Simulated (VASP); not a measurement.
# BN (Qingsongite): a GW gap and what it depends on, part 2 of 2

How far does the GW correction to the gap of BN (Qingsongite) depend on the settings? The starting structure is a measured crystal structure from the Crystallography Open Database. Cell and atoms stay as given.

VASP 6.6.1.

Results so far: G0W0 (response cutoff 100 eV, 5×5×5 mesh) 6.28 eV; G0W0 (response cutoff 160 eV, 5×5×5 mesh) 6.49 eV.

### Step 4. G0W0 (response cutoff 240 eV, 5×5×5 mesh)

Level of this step: G0W0 on LDA; plane waves and PAW (N_GW, B_GW) (VASP).

It reads the orbitals and their derivatives (WAVECAR and WAVEDER) of a run with the empty bands, which follows a ground-state run; neither is shown.

Input file INCAR:

```
SYSTEM = BN
PREC = Accurate
ENCUT = 450
ISMEAR = 0
SIGMA = 0.01
LREAL = .FALSE.
GGA = CA
NBANDS = 100
ALGO = EVGW0
NELMGW = 1
ENCUTGW = 240
NOMEGA = 40
PRECFOCK = Fast
NBANDSGW = 12
LWAVE = .FALSE.
LCHARG = .FALSE.
```

Input file POSCAR:

```
BN
1.0
    0.0000000000      1.8075000000      1.8075000000
    1.8075000000      0.0000000000      1.8075000000
    1.8075000000      1.8075000000      0.0000000000
N B
1 1
Direct
    0.7500000000      0.7500000000      0.7500000000
    0.0000000000      0.0000000000      0.0000000000
```

Input file KPOINTS:

```
Automatic mesh
0
Gamma
5 5 5
0 0 0
```

PAW data sets: N_GW and B_GW (LDA family, release 64).

Launch:

```console
mpirun -np 4 vasp_std
```

Log:

```text
[banner, memory and clock lines left out]
running    4 mpi-ranks, on    1 nodes
[...]
|                                                                             |
|           W    W    AA    RRRRR   N    N  II  N    N   GGGG   !!!           |
|           W    W   A  A   R    R  NN   N  II  NN   N  G    G  !!!           |
|           W    W  A    A  R    R  N N  N  II  N N  N  G       !!!           |
|           W WW W  AAAAAA  RRRRR   N  N N  II  N  N N  G  GGG   !            |
|           WW  WW  A    A  R   R   N   NN  II  N   NN  G    G                |
|           W    W  A    A  R    R  N    N  II  N    N   GGGG   !!!           |
|                                                                             |
|     The default for ENCUTGWSOFT is different in this version of VASP.       |
|     please manually set ENCUTGWSOFT =240 in the INCAR file.                 |
|                                                                             |

 LDA part: xc-table for (Slater(with rela. corr.)+CA(PZ))
[...]
total number of BLAS operations         88.15 Gflops
NQ=   6   -0.4000    0.2000    0.0000,
|.........|.........|.........|.........|.........|.........|.........|.........
 performed       1465000 updates of chi_q(r,r)
 total number of BLAS operations        113.62 Gflops
NQ=   7   -0.2000    0.2000    0.0000,
|.........|.........|.........|.........|.........|.........|.........|.........
 performed       1765000 updates of chi_q(r,r)
 total number of BLAS operations        135.28 Gflops
NQ=   8    0.4000    0.4000    0.0000,
|.........|.........|.........|.........|.........|.........|.........|.........
 performed       1988000 updates of chi_q(r,r)
 total number of BLAS operations        153.13 Gflops
NQ=   9   -0.4000    0.4000    0.0000,
|.........|.........|.........|.........|.........|.........|.........|.........
 performed       2288000 updates of chi_q(r,r)
 total number of BLAS operations        178.10 Gflops
NQ=  10   -0.4000    0.4000    0.2000,
|.........|.........|.........|.........|.........|.........|.........|.........
 performed       2664000 updates of chi_q(r,r)
 total number of BLAS operations        211.34 Gflops
 resolving degeneracies of screened two electron integrals

 calculate QP shifts <psi_nk| G(iteration)W_0 |psi_nk>: iteration 1
 entering main loop
[key lines of the parts left out:]
E-fermi :   9.8916
```

It took 15 s on 4 MPI ranks of AMD EPYC 9R14 (Zen 4), shared host; peak memory 0.46 GiB.

Parts of OUTCAR (step 4):

```text
 QP shifts <psi_nk| G(iteration)W_0 |psi_nk>: iteration 1
 for sc-GW calculations column KS-energies equals QP-energies in previous step
 and V_xc(KS)=  KS-energies - (<T + V_ion + V_H > + <T+V_H+V_ion>^1  + <V_x>^1)
 k-point   1 :       0.0000    0.0000    0.0000
  band No.  KS-energies  QP-energies   sigma(KS)   V_xc(KS)     V^pw_x(r,r')   Z            occupation Imag(sigma)
      1     -12.5954     -14.7744     -18.2255     -15.4291     -26.3547       0.7792       2.0000       1.5270
      2       7.4776       6.5858     -19.5138     -18.4254     -21.8977       0.8194       2.0000       0.1286
      3       7.4776       6.5858     -19.5138     -18.4254     -21.8977       0.8194       2.0000       0.1286
      4       7.4776       6.5858     -19.5138     -18.4254     -21.8977       0.8194       2.0000       0.1286
      5      16.1579      17.6509     -12.3488     -14.1498      -6.9851       0.8290       0.0000      -0.1252
      6      16.1579      17.6509     -12.3488     -14.1498      -6.9851       0.8290       0.0000      -0.1252
      7      16.1579      17.6509     -12.3488     -14.1498      -6.9851       0.8290       0.0000      -0.1252
      8      17.9116      18.9127     -14.2729     -15.5088      -8.3297       0.8101       0.0000      -0.1551
    ...

[... 1 part as in an earlier step ...]

[... 2 further parts left out ...]
[key lines of the parts left out:]
E-fermi :   9.8916
```

G0W0 (response cutoff 240 eV, 5×5×5 mesh): the quasiparticle gap on this mesh is 6.623 eV, +1.795 eV from the LDA gap on the same points, with 100 bands.

### Step 5. GW0 with iterated eigenvalues (response cutoff 160 eV, 5×5×5 mesh)

It reads the orbitals and their derivatives (WAVECAR and WAVEDER) of a run with the empty bands, which follows a ground-state run; neither is shown.

INCAR: that of step 4 with these lines changed.

```diff
@@ -7,6 +7,6 @@
 GGA = CA
-NBANDS = 100
+NBANDS = 56
 ALGO = EVGW0
-NELMGW = 1
-ENCUTGW = 240
+NELMGW = 4
+ENCUTGW = 160
 NOMEGA = 40
```

POSCAR is that of step 4.

KPOINTS is that of step 4.

Launch:

```console
mpirun -np 4 vasp_std
```

Log:

```text
[banner, memory and clock lines left out]
running    4 mpi-ranks, on    1 nodes
[...]
[... a notice as in an earlier step ...]

 LDA part: xc-table for (Slater(with rela. corr.)+CA(PZ))
 , standard interpolation
 found WAVECAR, reading the header
 POSCAR, INCAR and KPOINTS ok, starting setup
[...]
reading WAVECAR
 the WAVECAR file was read successfully
 initial charge from wavefunction
 available memory per node:     66.90 GB, setting MAXMEM to     68506

 The Fermi energy was updated, please check that it is located mid-gap
 values below the HOMO (VB) or above the LUMO (CB) will cause erroneous energies
 E-fermi :   9.8916

 calculate exact exchange contribution
 the WAVEDER file was read successfully
energies w=
    0.000    0.000    1.441    0.000    2.873    0.000    4.289    0.000
    5.682    0.000    7.048    0.000    8.385    0.000    9.693    0.000
   10.971    0.000   12.224    0.000   13.454    0.000   14.667    0.000
[...]
total number of BLAS operations         15.91 Gflops
NQ=   6   -0.4000    0.2000    0.0000,
|.........|.........|.........|.........|.........|.........|.........|.........
 performed        808000 updates of chi_q(r,r)
 total number of BLAS operations         20.96 Gflops
NQ=   7   -0.2000    0.2000    0.0000,
|.........|.........|.........|.........|.........|.........|.........|.........
 performed        974000 updates of chi_q(r,r)
 total number of BLAS operations         24.99 Gflops
NQ=   8    0.4000    0.4000    0.0000,
|.........|.........|.........|.........|.........|.........|.........|.........
 performed       1097000 updates of chi_q(r,r)
 total number of BLAS operations         27.65 Gflops
NQ=   9   -0.4000    0.4000    0.0000,
|.........|.........|.........|.........|.........|.........|.........|.........
 performed       1263000 updates of chi_q(r,r)
 total number of BLAS operations         31.82 Gflops
NQ=  10   -0.4000    0.4000    0.2000,
|.........|.........|.........|.........|.........|.........|.........|.........
 performed       1472000 updates of chi_q(r,r)
 total number of BLAS operations         36.35 Gflops
 resolving degeneracies of screened two electron integrals

 calculate QP shifts <psi_nk| G(iteration)W_0 |psi_nk>: iteration 4
 entering main loop
```

Wall time 29 s (4 MPI ranks); peak memory 0.37 GiB; 1.8 min of CPU time.

OUTCAR, selected parts (step 5):

```text
 QP shifts <psi_nk| G(iteration)W_0 |psi_nk>: iteration 2
 k-point   1 :       0.0000    0.0000    0.0000
  band No. old QP-enery  QP-energies   sigma(KS)   T+V_ion+V_H  V^pw_x(r,r')   Z            occupation Imag(sigma)
      1     -14.6005     -14.9753     -17.9112       2.8337     -26.3547       0.7859       2.0000       1.6379
      2       6.8357       6.7552     -19.1649      25.9030     -21.8977       0.8248       2.0000       0.1200
      3       6.8357       6.7552     -19.1649      25.9030     -21.8977       0.8248       2.0000       0.1200
      4       6.8357       6.7552     -19.1649      25.9030     -21.8977       0.8248       2.0000       0.1200
      5      17.7787      17.9889     -12.2760      30.3077      -6.9851       0.8306       0.0000      -0.1405
      6      17.7787      17.9889     -12.2760      30.3077      -6.9851       0.8306       0.0000      -0.1405
      7      17.7787      17.9889     -12.2760      30.3077      -6.9851       0.8306       0.0000      -0.1405
      8      19.1247      19.3327     -14.0399      33.4203      -8.3297       0.8136       0.0000      -0.1704
    ...

 QP shifts <psi_nk| G(iteration)W_0 |psi_nk>: iteration 3
 k-point   1 :       0.0000    0.0000    0.0000
  band No. old QP-enery  QP-energies   sigma(KS)   T+V_ion+V_H  V^pw_x(r,r')   Z            occupation Imag(sigma)
      1     -14.9753     -15.0466     -17.8996       2.8337     -26.3547       0.7873       2.0000       1.6672
      2       6.7552       6.7447     -19.1605      25.9030     -21.8977       0.8264       2.0000       0.1201
      3       6.7552       6.7447     -19.1605      25.9030     -21.8977       0.8264       2.0000       0.1201
      4       6.7552       6.7447     -19.1605      25.9030     -21.8977       0.8264       2.0000       0.1201
      5      17.9889      18.0184     -12.2833      30.3077      -6.9851       0.8310       0.0000      -0.1408
      6      17.9889      18.0184     -12.2833      30.3077      -6.9851       0.8310       0.0000      -0.1408
      7      17.9889      18.0184     -12.2833      30.3077      -6.9851       0.8310       0.0000      -0.1408
      8      19.3327      19.3655     -14.0473      33.4203      -8.3297       0.8143       0.0000      -0.1708
    ...

 QP shifts <psi_nk| G(iteration)W_0 |psi_nk>: iteration 4
 k-point   1 :       0.0000    0.0000    0.0000
  band No. old QP-enery  QP-energies   sigma(KS)   T+V_ion+V_H  V^pw_x(r,r')   Z            occupation Imag(sigma)
      1     -15.0466     -15.0596     -17.8969       2.8337     -26.3547       0.7883       2.0000       1.6741
      2       6.7447       6.7433     -19.1600      25.9030     -21.8977       0.8264       2.0000       0.1202
      3       6.7447       6.7433     -19.1600      25.9030     -21.8977       0.8264       2.0000       0.1202
      4       6.7447       6.7433     -19.1600      25.9030     -21.8977       0.8264       2.0000       0.1202
      5      18.0184      18.0227     -12.2841      30.3077      -6.9851       0.8310       0.0000      -0.1408
      6      18.0184      18.0227     -12.2841      30.3077      -6.9851       0.8310       0.0000      -0.1408
      7      18.0184      18.0227     -12.2841      30.3077      -6.9851       0.8310       0.0000      -0.1408
      8      19.3655      19.3706     -14.0486      33.4203      -8.3297       0.8143       0.0000      -0.1709
    ...

[... 3 parts as in an earlier step ...]

[... 1 further part left out ...]
[key lines of the parts left out:]
E-fermi :   9.8916
```

GW0 with iterated eigenvalues (response cutoff 160 eV, 5×5×5 mesh): the quasiparticle gap on this mesh is 6.740 eV, +1.912 eV from the LDA gap on the same points, with 56 bands.

### Step 6. G0W0 (response cutoff 100 eV, 7×7×7 mesh)

It reads the orbitals and their derivatives (WAVECAR and WAVEDER) of a run with the empty bands, which follows a ground-state run; neither is shown.

INCAR: that of step 5 with these lines changed.

```diff
@@ -7,6 +7,6 @@
 GGA = CA
-NBANDS = 56
+NBANDS = 28
 ALGO = EVGW0
-NELMGW = 4
-ENCUTGW = 160
+NELMGW = 1
+ENCUTGW = 100
 NOMEGA = 40
```

POSCAR is that of step 5.

Input file KPOINTS:

```
Automatic mesh
0
Gamma
7 7 7
0 0 0
```

Launch:

```console
mpirun -np 4 vasp_std
```

Log:

```text
[banner, memory and clock lines left out]
running    4 mpi-ranks, on    1 nodes
[...]
[... a notice as in an earlier step ...]

 LDA part: xc-table for (Slater(with rela. corr.)+CA(PZ))
 , standard interpolation
 found WAVECAR, reading the header
 POSCAR, INCAR and KPOINTS ok, starting setup
[...]
reading WAVECAR
 the WAVECAR file was read successfully
 initial charge from wavefunction
 available memory per node:     64.84 GB, setting MAXMEM to     66400

 The Fermi energy was updated, please check that it is located mid-gap
 values below the HOMO (VB) or above the LUMO (CB) will cause erroneous energies
 E-fermi :   9.7695

 calculate exact exchange contribution
 the WAVEDER file was read successfully
energies w=
    0.000    0.000    1.516    0.000    3.023    0.000    4.513    0.000
    5.980    0.000    7.418    0.000    8.825    0.000   10.201    0.000
   11.547    0.000   12.865    0.000   14.160    0.000   15.436    0.000
[...]
total number of BLAS operations         14.94 Gflops
NQ=  16   -0.4286    0.4286    0.0000,
|.........|.........|.........|.........|.........|.........|.........|.........
 performed       2929000 updates of chi_q(r,r)
 total number of BLAS operations         15.84 Gflops
NQ=  17    0.4286    0.2857    0.1429,
|.........|.........|.........|.........|.........|.........|.........|.........
 performed       3193000 updates of chi_q(r,r)
 total number of BLAS operations         17.38 Gflops
NQ=  18   -0.4286    0.2857    0.1429,
|.........|.........|.........|.........|.........|.........|.........|.........
 performed       3489000 updates of chi_q(r,r)
 total number of BLAS operations         19.37 Gflops
NQ=  19   -0.4286    0.4286    0.1429,
|.........|.........|.........|.........|.........|.........|.........|.........
 performed       3753000 updates of chi_q(r,r)
 total number of BLAS operations         21.15 Gflops
NQ=  20   -0.2857    0.4286    0.1429,
|.........|.........|.........|.........|.........|.........|.........|.........
 performed       4000000 updates of chi_q(r,r)
 total number of BLAS operations         22.82 Gflops
 resolving degeneracies of screened two electron integrals

 calculate QP shifts <psi_nk| G(iteration)W_0 |psi_nk>: iteration 1
 entering main loop
```

Run time: 30 s. Hardware: 4 MPI ranks; peak memory 0.46 GiB; 1.9 min of CPU time.

From OUTCAR (step 6):

```text
 QP shifts <psi_nk| G(iteration)W_0 |psi_nk>: iteration 1
 for sc-GW calculations column KS-energies equals QP-energies in previous step
 and V_xc(KS)=  KS-energies - (<T + V_ion + V_H > + <T+V_H+V_ion>^1  + <V_x>^1)
 k-point   1 :       0.0000    0.0000    0.0000
  band No.  KS-energies  QP-energies   sigma(KS)   V_xc(KS)     V^pw_x(r,r')   Z            occupation Imag(sigma)
      1     -12.6001     -14.3570     -17.6993     -15.4306     -26.3584       0.7744       2.0000       1.5351
      2       7.4688       7.2598     -18.6782     -18.4254     -21.8066       0.8262       2.0000       0.1172
      3       7.4688       7.2598     -18.6782     -18.4254     -21.8066       0.8262       2.0000       0.1172
      4       7.4688       7.2598     -18.6782     -18.4254     -21.8066       0.8262       2.0000       0.1172
      5      16.1563      18.0874     -11.8337     -14.1503      -7.0429       0.8336       0.0000      -0.1440
      6      16.1563      18.0874     -11.8337     -14.1503      -7.0429       0.8336       0.0000      -0.1440
      7      16.1563      18.0874     -11.8337     -14.1503      -7.0429       0.8336       0.0000      -0.1440
      8      17.9060      19.4082     -13.6677     -15.5095      -8.3810       0.8156       0.0000      -0.1809
    ...

[... 1 part as in an earlier step ...]

[... 2 further parts left out ...]
[key lines of the parts left out:]
E-fermi :   9.7695
```

G0W0 (response cutoff 100 eV, 7×7×7 mesh): the quasiparticle gap on this mesh is 6.030 eV, +1.429 eV from the LDA gap on the same points, with 28 bands.

### Step 7. Comparison

```csv
run,LDA gap on the mesh (eV),GW gap (eV),correction (eV),bands
"G0W0 (response cutoff 100 eV, 5×5×5 mesh)",4.828,6.276,1.447,28
"G0W0 (response cutoff 160 eV, 5×5×5 mesh)",4.828,6.488,1.66,56
"G0W0 (response cutoff 240 eV, 5×5×5 mesh)",4.828,6.623,1.795,100
"GW0 with iterated eigenvalues (response cutoff 160 eV, 5×5×5 mesh)",4.828,6.74,1.912,56
"G0W0 (response cutoff 100 eV, 7×7×7 mesh)",4.601,6.03,1.429,28
```

### Step 8. Results

| Quantity | Value |
| --- | --- |
| gap, G0W0 (response cutoff 100 eV, 5×5×5 mesh) | 6.276 eV |
| gap, G0W0 (response cutoff 160 eV, 5×5×5 mesh) | 6.488 eV |
| gap, G0W0 (response cutoff 240 eV, 5×5×5 mesh) | 6.623 eV |
| gap, GW0 with iterated eigenvalues (response cutoff 160 eV, 5×5×5 mesh) | 6.740 eV |
| gap, G0W0 (response cutoff 100 eV, 7×7×7 mesh) | 6.030 eV |

The correction to the LDA gap of BN (Qingsongite) is +1.447 eV at a response cutoff of 100 eV, +1.660 eV at a response cutoff of 160 eV, +1.795 eV at a response cutoff of 240 eV. The number of bands rises with the cutoff. On a 7×7×7 mesh in place of 5×5×5 the correction is +1.429 eV against +1.447 eV. The quasiparticle gap is indirect in all runs, and the LDA gap on the same mesh may lie between other points, in which case the correction mixes two transitions. Iterating the eigenvalues in G raises the gap by +0.251 eV. From a response cutoff of 160 to 240 eV the correction still moves by +0.135 eV, so cutoff and bands aren't shown to be converged. The LDA gap along the bands, from another run on this structure, is 4.342 eV. On the 5×5×5 mesh it is 4.828 eV, so this mesh misses the band edges. On the 7×7×7 mesh it is 4.601 eV, so this mesh misses the band edges. Further runs on this material are not shown.

### Going back to the frequency grid

The frequency grid of the run of step 5 drew no warning, which doesn't mean that it is fine enough. The input set NOMEGA = 40 and nothing else about the grid, which reaches 341 eV with a spacing of 1.28 eV near 10 eV. A coarse grid also brings a wide broadening, because the default CSHIFT goes as OMEGAMAX/NOMEGA, and that shifts the quasiparticle levels.

The rerun takes more frequencies, sets the end of the grid's dense part (OMEGAMAX), and fixes CSHIFT so that grid and broadening can be tested one at a time. After a fresh ground state and empty bands, the GW step runs with these changes:

```diff
-NOMEGA = 40
+NOMEGA = 384
+MAXMEM = 1400
+OMEGAMAX = 30
+CSHIFT = 0.2
```

MAXMEM only caps each rank's memory. Started by `mpirun -np 8 vasp_std`, it gives these band edges in OUTCAR:

```text
 k-point   1 :       0.0000    0.0000    0.0000
  band No. old QP-enery  QP-energies   sigma(KS)   T+V_ion+V_H  V^pw_x(r,r')   Z            occupation Imag(sigma)
    ...
      4       6.7623       6.7614     -19.1419      25.9030     -21.8977       0.8221       2.0000       0.0230
    ...
 k-point   8 :       0.4000    0.4000    0.0000
  band No. old QP-enery  QP-energies   sigma(KS)   T+V_ion+V_H  V^pw_x(r,r')   Z            occupation Imag(sigma)
    ...
      5      13.4685      13.4711     -11.8240      25.2956      -7.2035       0.8515       0.0000      -0.0274
```

The series that tests it:

| run | NOMEGA | OMEGAMAX (eV) | CSHIFT (eV) | spacing near 10 eV (eV) | gap (eV) | wall time |
| --- | --- | --- | --- | --- | --- | --- |
| first run | 40 | default | default | 1.28 | 6.740 | 29 s |
| the same again | 40 | default | default | 1.28 | 6.739 | 35 s |
| test | 192 | 30 | 0.4 | 0.31 | 6.722 | 36 s |
| test | 192 | 30 | 0.2 | 0.31 | 6.713 | 32 s |
| rerun | 384 | 30 | 0.2 | 0.15 | 6.710 | 44 s |

Doubling the grid from 192 to 384 points moves the gap by 4 meV. Halving the broadening from 0.4 to 0.2 eV moves it by 8 meV. The rerun is thus converged in the frequency integration to about 0.02 eV. Differences are taken before rounding. The first run was on 4 MPI ranks of AMD EPYC 9R14 (Zen 4), shared host. The new runs used another build of VASP 6.6.1, on 8 MPI ranks of AMD EPYC (Zen 3) in a virtual machine, shared host.

Each of these GW runs was repeated in this way:

| run | first gap (eV) | rerun (eV) | change (eV) | direct gap (eV) | NOMEGA | last doubling (eV) | wall time, on various hosts |
| --- | --- | --- | --- | --- | --- | --- | --- |
| G0W0 on LDA, 28 bands, ENCUTGW 100 eV, 5×5×5 mesh | 6.276 | 6.258 | -0.017 | 10.812 → 10.800 | 40 → 384 | +0.002 | 5.2 s (4 ranks) → 7.7 s (4 ranks) |
| G0W0 on LDA, 56 bands, ENCUTGW 160 eV, 5×5×5 mesh | 6.488 | 6.476 | -0.012 | 10.943 → 10.934 | 40 → 384 | +0.001 | 8.4 s (4 ranks) → 11 s (4 ranks) |
| evGW0 on LDA, 56 bands, ENCUTGW 160 eV, 5×5×5 mesh (step 5) | 6.740 | 6.710 | -0.030 | 11.279 → 11.251 | 40 → 384 | -0.004 | 29 s (4 ranks) → 44 s (8 ranks) |
| G0W0 on LDA, 100 bands, ENCUTGW 240 eV, 5×5×5 mesh (step 4) | 6.623 | 6.609 | -0.014 | 11.065 → 11.054 | 40 → 384 | +0.001 | 15 s (4 ranks) → 24 s (4 ranks) |
| G0W0 on LDA, 28 bands, ENCUTGW 100 eV, 7×7×7 mesh (step 6) | 6.030 | 6.008 | -0.022 | 10.828 → 10.814 | 40 → 384 | +0.001 | 30 s (4 ranks) → 31 s (7 ranks) |

The coarse grids put every gap too high, by 0.01 to 0.03 eV. The reruns' values replace them. Differences between these gaps change by up to 0.018 eV. Anything else that rests on VASP's first quasiparticle levels still carries the first grid's error. The reruns keep the bands, response cutoff and k mesh of the first, so they say nothing about convergence in those.

[Lines on the potential files, build, host, timing and source positions are cut from VASP's logs without a mark.]

[Logs are printed without paths, hosts, clocks, repeated set-up lines and the standing remarks that a program may print on its own settings, such as how far it seeks lower states.]

[Hosts, paths, dates, database ids (printed as entryN), source tags and the programs' standing remarks are cut or masked in the printed files.]
